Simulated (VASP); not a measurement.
# Vacuum and the quasiparticle gap of a sheet of ZrSe2, part 3 of 5

Wanted: the quasiparticle gap of a sheet of ZrSe2, and how far the repeats disturb it.

VASP 6.6.1, plane waves and PAW; the level of theory is named at each step.

So far, gap on the k-mesh (eV): step 4 (empty bands, box 12 Å) 0.985.

**5. G0W0, box 12 Å, bands in the sums 376**

This step: G0W0 on PBE; plane waves and PAW (Zr_sv_GW, Se_GW) (VASP 6.6.1).

One pass of GW corrects the levels to first order, with G and W from the starting orbitals.

Contents of INCAR:

```
SYSTEM = ZrSe2
PREC = Accurate
ENCUT = 370
ISMEAR = 0
SIGMA = 0.01
LREAL = .FALSE.
GGA = PE
NBANDS = 376
LASPH = .TRUE.
ALGO = EVGW0
NELMGW = 1
ENCUTGW = 90
NOMEGA = 48
PRECFOCK = Fast
NBANDSGW = 24
LWAVE = .FALSE.
LCHARG = .FALSE.
```

Contents of POSCAR:

```
ZrSe2
1.0
    4.3153998800      0.0000000000      0.0000000000
   -2.1576999400      3.7372459236      0.0000000000
    0.0000000000      0.0000000000     12.0000000000
Zr Se
1 2
Direct
    0.0000000000      0.0000000000      0.5000000000
    0.3333333333      0.6666666667      0.6090785233
    0.6666666667      0.3333333333      0.3909214767
```

Contents of KPOINTS:

```
Automatic mesh
0
Gamma
9 9 1
0 0 0
```

PAW data sets: Zr_sv_GW and Se_GW (PBE family, release 64).

Command:

```
mpirun -np 8 vasp_std
```

Log:

```text
[banner, memory and clock lines left out]
running    8 mpi-ranks, on    1 nodes
 distrk:  each k-point on    8 cores,    1 groups
 distr:  one band on    1 cores,    8 groups

 POSCAR found type information on POSCAR ZrSe
 POSCAR found :  2 types and       3 ions
 [... a notice as in an earlier step ...]

|                                                                             |
|           W    W    AA    RRRRR   N    N  II  N    N   GGGG   !!!           |
|           W    W   A  A   R    R  NN   N  II  NN   N  G    G  !!!           |
|           W    W  A    A  R    R  N N  N  II  N N  N  G       !!!           |
|           W WW W  AAAAAA  RRRRR   N  N N  II  N  N N  G  GGG   !            |
|           WW  WW  A    A  R   R   N   NN  II  N   NN  G    G                |
|           W    W  A    A  R    R  N    N  II  N    N   GGGG   !!!           |
|                                                                             |
|     The default for ENCUTGWSOFT is different in this version of VASP.       |
|     please manually set ENCUTGWSOFT =90 in the INCAR file.                  |
|                                                                             |

 LDA part: xc-table for (Slater+PW92), standard interpolation
 found WAVECAR, reading the header
 POSCAR, INCAR and KPOINTS ok, starting setup
 FFT: planning ... GRIDC
 FFT: planning ... GRID_SOFT
 FFT: planning ... GRID
 reading WAVECAR
 the WAVECAR file was read successfully
 initial charge from wavefunction
 available memory per node:     66.18 GB, setting MAXMEM to     67765

 The Fermi energy was updated, please check that it is located mid-gap
 values below the HOMO (VB) or above the LUMO (CB) will cause erroneous energies
 E-fermi :  -1.4177

 calculate exact exchange contribution
 the WAVEDER file was read successfully
|                                                                             |
|           W    W    AA    RRRRR   N    N  II  N    N   GGGG   !!!           |
|           W    W   A  A   R    R  NN   N  II  NN   N  G    G  !!!           |
|           W    W  A    A  R    R  N N  N  II  N N  N  G       !!!           |
|           W WW W  AAAAAA  RRRRR   N  N N  II  N  N N  G  GGG   !            |
|           WW  WW  A    A  R   R   N   NN  II  N   NN  G    G                |
|           W    W  A    A  R    R  N    N  II  N    N   GGGG   !!!           |
|                                                                             |
|     Automatic setting of frequency mesh for GW failed. Frequency mesh       |
|     properly not suitable for determining QP energies. Consider             |
|     increasing number of kpoints.                                           |
|                                                                             |

energies w=
    0.000    0.000    0.732    0.000    1.461    0.000    2.184    0.000
    2.899    0.000    3.604    0.000    4.298    0.000    4.980    0.000
    5.649    0.000    6.306    0.000    6.951    0.000    7.586    0.000
    8.212    0.000    8.830    0.000    9.442    0.000   10.051    0.000
   10.657    0.000   11.265    0.000   11.876    0.000   12.492    0.000
   13.118    0.000   13.755    0.000   14.409    0.000   15.082    0.000
   15.779    0.000   16.504    0.000   17.265    0.000   18.067    0.000
   18.919    0.000   19.829    0.000   20.809    0.000   21.873    0.000
   23.037    0.000   24.322    0.000   25.755    0.000   27.370    0.000
   29.209    0.000   31.333    0.000   33.819    0.000   36.777    0.000
   40.364    0.000   44.812    0.000   50.476    0.000   57.936    0.000
   68.199    0.000   83.185    0.000  107.070    0.000  150.953    0.000
 responsefunction array rank=     384
 LDA part: xc-table for (Slater+PW92), standard interpolation

 min. memory requirement per mpi rank    577.0 MB, per node   4615.7 MB

 allocating   6 responsefunctions rank=   384
 shmem allocating  48 responsefunctions rank=   384
 response function shared by NCSHMEM nodes    1
 Doing            6  frequencies on each core in blocks of           48
NQ=   1    0.0000    0.0000    0.0000,
|.........|.........|.........|.........|.........|.........|.........|.........
 performed        924000 updates of chi_q(r,r)
[... 9 lines left out ...]
NQ=   4    0.3333    0.0000    0.0000,
|.........|.........|.........|.........|.........|.........|.........|.........
 performed       6456000 updates of chi_q(r,r)
 total number of BLAS operations       7355.86 Gflops
NQ=   5    0.4444    0.0000    0.0000,
|.........|.........|.........|.........|.........|.........|.........|.........
 performed       8300000 updates of chi_q(r,r)
 total number of BLAS operations       9486.79 Gflops
NQ=   6    0.1111    0.1111    0.0000,
|.........|.........|.........|.........|.........|.........|.........|.........
 performed      10144000 updates of chi_q(r,r)
 total number of BLAS operations      11628.95 Gflops
NQ=   7    0.2222    0.1111    0.0000,
|.........|.........|.........|.........|.........|.........|.........|.........
 performed      12313000 updates of chi_q(r,r)
 total number of BLAS operations      14069.64 Gflops
NQ=   8    0.3333    0.1111    0.0000,
|.........|.........|.........|.........|.........|.........|.........|.........
 performed      14482000 updates of chi_q(r,r)
 total number of BLAS operations      16432.85 Gflops
NQ=   9    0.4444    0.1111    0.0000,
|.........|.........|.........|.........|.........|.........|.........|.........
 performed      16326000 updates of chi_q(r,r)
 total number of BLAS operations      18519.15 Gflops
NQ=  10    0.2222    0.2222    0.0000,
|.........|.........|.........|.........|.........|.........|.........|.........
 performed      18170000 updates of chi_q(r,r)
 total number of BLAS operations      20594.37 Gflops
NQ=  11    0.3333    0.2222    0.0000,
|.........|.........|.........|.........|.........|.........|.........|.........
 performed      20339000 updates of chi_q(r,r)
 total number of BLAS operations      23009.10 Gflops
NQ=  12    0.3333    0.3333    0.0000,
|.........|.........|.........|.........|.........|.........|.........|.........
 performed      21461000 updates of chi_q(r,r)
 total number of BLAS operations      24212.26 Gflops
 resolving degeneracies of screened two electron integrals

 calculate QP shifts <psi_nk| G(iteration)W_0 |psi_nk>: iteration 1
 entering main loop
```

It took 6 min on 8 MPI ranks of Intel Xeon 6975P-C (Granite Rapids), shared host; peak memory 4.8 GiB.

Parts of OUTCAR (step 5):

```text
   k-points           NKPTS =     12   k-points in BZ     NKDIM =     81   number of bands    NBANDS=    376

   NELECT =      24.0000    total number of electrons

 E-fermi :  -1.4177

 QP shifts <psi_nk| G(iteration)W_0 |psi_nk>: iteration 1
 for sc-GW calculations column KS-energies equals QP-energies in previous step
 and V_xc(KS)=  KS-energies - (<T + V_ion + V_H > + <T+V_H+V_ion>^1  + <V_x>^1)
 k-point   1 :       0.0000    0.0000    0.0000
  band No.  KS-energies  QP-energies   sigma(KS)   V_xc(KS)     V^pw_x(r,r')   Z            occupation Imag(sigma)
    ...
      9      -4.7396      -5.4761     -12.0871     -11.0701     -14.3667       0.7242       2.0000       0.6354
     10      -2.2309      -2.9101     -11.6655     -10.7367     -13.0466       0.7313       2.0000       0.3222
     11      -2.2179      -2.8209     -12.9285     -12.1107     -14.0587       0.7374       2.0000       0.2417
     12      -2.2179      -2.8209     -12.9285     -12.1107     -14.0587       0.7374       2.0000       0.2417
     13      -0.9253      -0.2007     -12.2950     -13.3074      -7.9819       0.7157       0.0000      -0.3716
     14      -0.9253      -0.2007     -12.2950     -13.3074      -7.9819       0.7157       0.0000      -0.3716
     15      -0.0190       0.6612     -11.4568     -12.4125      -6.7763       0.7117       0.0000      -0.4887
     16       2.4735       2.8217      -5.7636      -6.1936      -2.8132       0.8097       0.0000      -0.3404
    ...

 k-point   2 :       0.1111   -0.0000    0.0000
  band No.  KS-energies  QP-energies   sigma(KS)   V_xc(KS)     V^pw_x(r,r')   Z            occupation Imag(sigma)
    ...
      9      -4.6792      -5.4101     -12.1313     -11.1238     -14.3803       0.7254       2.0000       0.6203
     10      -2.7761      -3.3814     -12.5743     -11.7485     -13.6836       0.7330       2.0000       0.2768
     11      -2.4729      -3.0416     -12.8744     -12.1022     -13.8666       0.7364       2.0000       0.2440
     12      -2.0951      -2.7345     -11.9753     -11.1007     -13.2567       0.7310       2.0000       0.2987
     13      -0.7601      -0.0715     -12.1176     -13.0792      -7.9037       0.7162       0.0000      -0.3759
     14      -0.6553       0.0414     -12.4029     -13.3788      -8.1226       0.7139       0.0000      -0.3891
     15       0.1599       0.8644     -12.0021     -12.9969      -7.2732       0.7082       0.0000      -0.5182
     16       1.9206       2.6569     -11.5614     -12.5541      -7.6717       0.7418       0.0000      -0.4306
    ...

[... 7 parts as in an earlier step ...]

[... 8 further parts left out ...]
```

This step gave:

```yaml
quasiparticle_gap_on_the_mesh: 2.326 eV
smallest_direct_quasiparticle_gap_on_the_mesh: 2.557 eV
gap_of_the_starting_orbitals_on_the_mesh: 0.9849 eV
```

GW takes the gap from 0.985 to 2.326 eV. The sheet keeps a typed, unrelaxed lattice constant, and the Coulomb interaction between its repeats isn't cut. Spin-orbit coupling is left out. The value holds for 376 bands, ENCUTGW = 90 eV and this mesh, and isn't shown to be converged in them. VASP warns that the automatic setting of its frequency mesh failed and advises more k points, so the value is in doubt.

**6. Ground state with more vacuum, box 13.5 Å, height 13.5**

This step: PBE; plane waves and PAW (Zr_sv_GW, Se_GW) (VASP 6.6.1).

The cell is made 13.5 Å high around the same sheet, and the chain is run again; the band count grows with the volume, so that the sums reach the same energy.

Contents of INCAR:

```
SYSTEM = ZrSe2
PREC = Accurate
ENCUT = 370
EDIFF = 1E-08
NELM = 100
ISMEAR = 0
SIGMA = 0.01
LREAL = .FALSE.
ALGO = Normal
GGA = PE
NBANDS = 18
LASPH = .TRUE.
LORBIT = 11
LWAVE = .TRUE.
LCHARG = .FALSE.
KPAR = 8
```

Contents of POSCAR:

```
ZrSe2
1.0
    4.3153998800      0.0000000000      0.0000000000
   -2.1576999400      3.7372459236      0.0000000000
    0.0000000000      0.0000000000     13.5000000000
Zr Se
1 2
Direct
    0.0000000000      0.0000000000      0.5000000000
    0.3333333333      0.6666666667      0.5969586874
    0.6666666667      0.3333333333      0.4030413126
```

KPOINTS is that of step 5.

Command:

```
mpirun -np 8 vasp_std
```

Log:

```text
[... set-up lines as in an earlier step ...]
 entering main loop
       N       E                     dE             d eps       ncg     rms          rms(c)
DAV:   1     0.171609499475E+03    0.17161E+03   -0.87552E+03   512   0.782E+02
DAV:   2    -0.850140556585E+01   -0.18011E+03   -0.17697E+03   692   0.247E+02
DAV:   3    -0.246694311547E+02   -0.16168E+02   -0.16143E+02   596   0.770E+01
DAV:   4    -0.249585143710E+02   -0.28908E+00   -0.28872E+00   696   0.141E+01
DAV:   5    -0.249631994377E+02   -0.46851E-02   -0.46827E-02   620   0.129E+00    0.759E+00
DAV:   6    -0.205328939615E+02    0.44303E+01   -0.13894E+01   634   0.161E+01    0.277E+00
DAV:   7    -0.205331217738E+02   -0.22781E-03   -0.14423E+00   524   0.562E+00    0.162E+00
DAV:   8    -0.205348501491E+02   -0.17284E-02   -0.25640E-01   626   0.285E+00    0.597E-01
DAV:   9    -0.205262586496E+02    0.85915E-02   -0.16013E-01   626   0.179E+00    0.296E-01
DAV:  10    -0.205219380658E+02    0.43206E-02   -0.25615E-02   588   0.800E-01    0.698E-02
DAV:  11    -0.205219640595E+02   -0.25994E-04   -0.15668E-03   570   0.247E-01    0.259E-02
DAV:  12    -0.205219685415E+02   -0.44820E-05   -0.18389E-04   622   0.798E-02    0.187E-02
DAV:  13    -0.205220385238E+02   -0.69982E-04   -0.26131E-04   606   0.569E-02    0.147E-02
DAV:  14    -0.205221168927E+02   -0.78369E-04   -0.85706E-05   590   0.404E-02    0.750E-03
DAV:  15    -0.205222312367E+02   -0.11434E-03   -0.34412E-05   582   0.249E-02    0.305E-03
DAV:  16    -0.205222591835E+02   -0.27947E-04   -0.31412E-06   656   0.908E-03    0.113E-03
DAV:  17    -0.205222680424E+02   -0.88589E-05   -0.77810E-07   606   0.491E-03    0.815E-04
DAV:  18    -0.205222710212E+02   -0.29788E-05   -0.15105E-07   592   0.189E-03    0.272E-04
DAV:  19    -0.205222716382E+02   -0.61702E-06   -0.60295E-08   568   0.110E-03    0.245E-04
DAV:  20    -0.205222717078E+02   -0.69566E-07   -0.20752E-08   528   0.801E-04    0.490E-05
DAV:  21    -0.205222717142E+02   -0.64128E-08   -0.17340E-09   374   0.328E-04
   1 F= -.20522272E+02 E0= -.20522272E+02  d E =-.273636E-33
 writing wavefunctions
```

Run time: 13 s. Hardware: 8 MPI ranks; peak memory 2.3 GiB; 97 s of CPU time.

From OUTCAR (step 6):

```text
   ENCUT  =  370.0 eV  27.19 Ry    5.21 a.u.   6.77  6.77 21.17*2*pi/ulx,y,z

   NELECT =      24.0000    total number of electrons

 E-fermi :  -2.2791

 k-point     1 :       0.0000    0.0000    0.0000
  band No.  band energies     occupation
    ...
      8      -5.2030      2.00000
      9      -5.1914      2.00000
     10      -2.6835      2.00000
     11      -2.6698      2.00000
     12      -2.6698      2.00000
     13      -1.3773      0.00000
     14      -1.3773      0.00000
     15      -0.4709      0.00000
     16       2.0696      0.00000
     17       2.1660      0.00000
    ...

  Total       -5.8574049     -5.8574049     -0.0379133     -0.0000000     -0.0000000      0.0000000
  in kB      -43.1031828    -43.1031828     -0.2789944     -0.0000000     -0.0000000      0.0000000
  external PRESSURE =     -28.8284533 kB  Pullay stress =       0.0000000 kB

 POSITION                                       TOTAL-FORCE (eV/Angst)
 -----------------------------------------------------------------------------------
      0.00000      0.00000      6.75000         0.000000      0.000000     -0.000000
     -0.00000      2.49150      8.05894        -0.000000     -0.000000      0.005598
      2.15770      1.24575      5.44106         0.000000      0.000000     -0.005598
 -----------------------------------------------------------------------------------
    total drift:                               -0.000000     -0.000000      0.000000

  FREE ENERGIE OF THE ION-ELECTRON SYSTEM (eV)
  ---------------------------------------------------
  free  energy   TOTEN  =       -20.5222717142 eV

  energy  without entropy=      -20.5222717142  energy(sigma->0) =      -20.52227171

[... 3 parts as in an earlier step ...]

[... 13 further parts left out ...]
```

This step gave:

| Quantity | Value |
| --- | --- |
| Fermi energy | -2.279 eV |
| gap on the k-mesh | 0.9852 eV |

**7. Empty bands, box 13.5 Å, height 13.5**

The empty bands are made again, for the run that follows.

Contents of INCAR:

```
SYSTEM = ZrSe2
PREC = Accurate
ENCUT = 370
ISMEAR = 0
SIGMA = 0.01
LREAL = .FALSE.
GGA = PE
NBANDS = 424
LASPH = .TRUE.
ALGO = Exact
NELM = 1
LWAVE = .TRUE.
LCHARG = .FALSE.
LOPTICS = .TRUE.
NEDOS = 1000
CSHIFT = 0.1
```

POSCAR is that of step 6.

KPOINTS is that of step 6.

Command:

```
mpirun -np 8 vasp_std
```

Log:

```text
[banner, memory and clock lines left out]
running    8 mpi-ranks, on    1 nodes
[...]
[... a notice as in an earlier step ...]

 LDA part: xc-table for (Slater+PW92), standard interpolation
 found WAVECAR, reading the header
  number of bands has changed, file:    18 present:   424
  trying to continue reading WAVECAR, but it might fail
 POSCAR, INCAR and KPOINTS ok, starting setup
[...]
reading WAVECAR
 random initialization beyond band           18
 the WAVECAR file was read successfully
 initial charge from wavefunction
 entering main loop
       N       E                     dE             d eps       ncg     rms          rms(c)
DIA:   1    -0.205222717188E+02   -0.20522E+02    0.00000E+00     0   0.000E+00
   1 F= -.20522272E+02 E0= -.20522272E+02  d E =-.629727E-52
 writing wavefunctions
 optical routines
 imaginary and real dielectric function
 recalculating local potential from charge density
 direction            1
 direction            2
 direction            3
```

It took 1.9 min on 8 MPI ranks; peak memory 5.1 GiB; 15 min of CPU time.

From OUTCAR (step 7):

```text
  Total       -5.8574623     -5.8574623     -0.0381048      0.0000000      0.0000000      0.0000000
  in kB      -43.1036051    -43.1036051     -0.2804034      0.0000000      0.0000000      0.0000000
  external PRESSURE =     -28.8292045 kB  Pullay stress =       0.0000000 kB

 POSITION                                       TOTAL-FORCE (eV/Angst)
 -----------------------------------------------------------------------------------
      0.00000      0.00000      6.75000         0.000000      0.000000      0.000000
     -0.00000      2.49150      8.05894        -0.000000     -0.000000      0.005590
      2.15770      1.24575      5.44106         0.000000      0.000000     -0.005590
 -----------------------------------------------------------------------------------
    total drift:                               -0.000000      0.000000      0.000000

  FREE ENERGIE OF THE ION-ELECTRON SYSTEM (eV)
  ---------------------------------------------------
  free  energy   TOTEN  =       -20.5222717188 eV

  energy  without entropy=      -20.5222717188  energy(sigma->0) =      -20.52227172

[... 1 part as in an earlier step ...]

[... 2 further parts left out ...]
[key lines of the parts left out:]
E-fermi :  -2.2564
```

WAVECAR now holds 424 bands for 24 electrons.

**Going back to the frequency grid**

The log of the run of step 5 holds a warning that should have been acted on:

```text
 -----------------------------------------------------------------------------
|                                                                             |
|           W    W    AA    RRRRR   N    N  II  N    N   GGGG   !!!           |
|           W    W   A  A   R    R  NN   N  II  NN   N  G    G  !!!           |
|           W    W  A    A  R    R  N N  N  II  N N  N  G       !!!           |
|           W WW W  AAAAAA  RRRRR   N  N N  II  N  N N  G  GGG   !            |
|           WW  WW  A    A  R   R   N   NN  II  N   NN  G    G                |
|           W    W  A    A  R    R  N    N  II  N    N   GGGG   !!!           |
|                                                                             |
|     Automatic setting of frequency mesh for GW failed. Frequency mesh       |
|     properly not suitable for determining QP energies. Consider             |
|     increasing number of kpoints.                                           |
|                                                                             |
 -----------------------------------------------------------------------------
```

The input set NOMEGA = 48 and nothing else about the grid, which reaches 151 eV with a spacing of 0.61 eV near 10 eV. Its first step, 0.73 eV, is too large beside a starting gap of 0.98 eV. The warning suggests more k points, but the grid itself can be refined on the same mesh. A coarse grid also brings a wide broadening, because the default CSHIFT goes as OMEGAMAX/NOMEGA, and that shifts the quasiparticle levels.

The rerun takes more frequencies, sets the end of the grid's dense part (OMEGAMAX), and fixes CSHIFT so that grid and broadening can be tested one at a time. After a fresh ground state and empty bands, the GW step runs with these changes:

```diff
-NOMEGA = 48
+NOMEGA = 384
+MAXMEM = 1400
+OMEGAMAX = 30
+CSHIFT = 0.2
```

MAXMEM only caps each rank's memory. Started by `mpirun -np 8 vasp_std`, it gives these band edges in OUTCAR:

```text
 k-point   6 :       0.1111    0.1111    0.0000
  band No.  KS-energies  QP-energies   sigma(KS)   V_xc(KS)     V^pw_x(r,r')   Z            occupation Imag(sigma)
    ...
     12      -1.9102      -2.3993     -12.2048     -11.5020     -13.6089       0.6960       2.0000       0.0463
    ...
 k-point   1 :       0.0000    0.0000    0.0000
  band No.  KS-energies  QP-energies   sigma(KS)   V_xc(KS)     V^pw_x(r,r')   Z            occupation Imag(sigma)
    ...
     13      -0.9253      -0.3605     -12.4838     -13.3077      -7.9819       0.6856       0.0000      -0.0843
```

One finer run alone wouldn't show convergence, so it is part of a series:

| run | NOMEGA | OMEGAMAX (eV) | CSHIFT (eV) | spacing near 10 eV (eV) | grid warning | gap (eV) | wall time |
| --- | --- | --- | --- | --- | --- | --- | --- |
| first run | 48 | default | default | 0.61 | yes | 2.326 | 6 min |
| the same again | 48 | default | default | 0.61 | yes | 2.326 | 11 min |
| test | 192 | 30 | 0.4 | 0.29 | no | 2.074 | 11 min |
| test | 192 | 30 | 0.2 | 0.29 | no | 2.032 | 9.7 min |
| rerun | 384 | 30 | 0.2 | 0.14 | no | 2.039 | 12 min |
| test | 384 | 30 | 0.1 | 0.14 | no | 2.032 | 12 min |

Doubling the grid from 192 to 384 points moves the gap by 7 meV, and the warning is gone. Halving the broadening from 0.4 to 0.2 eV moves it by 42 meV, and halving it again by 7 meV. So the frequency integration is now good to about 0.03 eV. The first run was on 8 MPI ranks of Intel Xeon 6975P-C (Granite Rapids), shared host. The new runs used another build of VASP 6.6.1, on 8 MPI ranks of AMD EPYC (Zen 3) in a virtual machine, shared host.

The quasiparticle gap on this mesh is 2.04 eV, not 2.33 eV: the first grid put it 0.29 eV (14 %) too high. The GW correction to the starting gap is +1.05 eV in place of +1.34 eV. The smallest direct gap goes from 2.56 to 2.26 eV. Any other number above that rests on the quasiparticle levels is still that of the coarse grid. Convergence in the bands, the response cutoff and the k mesh is a separate matter, which this test doesn't settle.

(Part 3 of 5 ends here.)

[Lines on the potential files, build, host, timing and source positions are cut from VASP's logs without a mark.]

[Logs are printed without paths, hosts, clocks, repeated set-up lines and the standing remarks that a program may print on its own settings, such as how far it seeks lower states.]

[Hosts, paths, dates, database ids (printed as entryN), source tags and the programs' standing remarks are cut or masked in the printed files.]

[Pressures printed for these runs are not shown converged in the cutoff: they can be off by several GPa and have the wrong sign.]

[In band tables of VASP the shares of atoms and orbitals are scaled to a sum of 1 inside the atoms' spheres.]
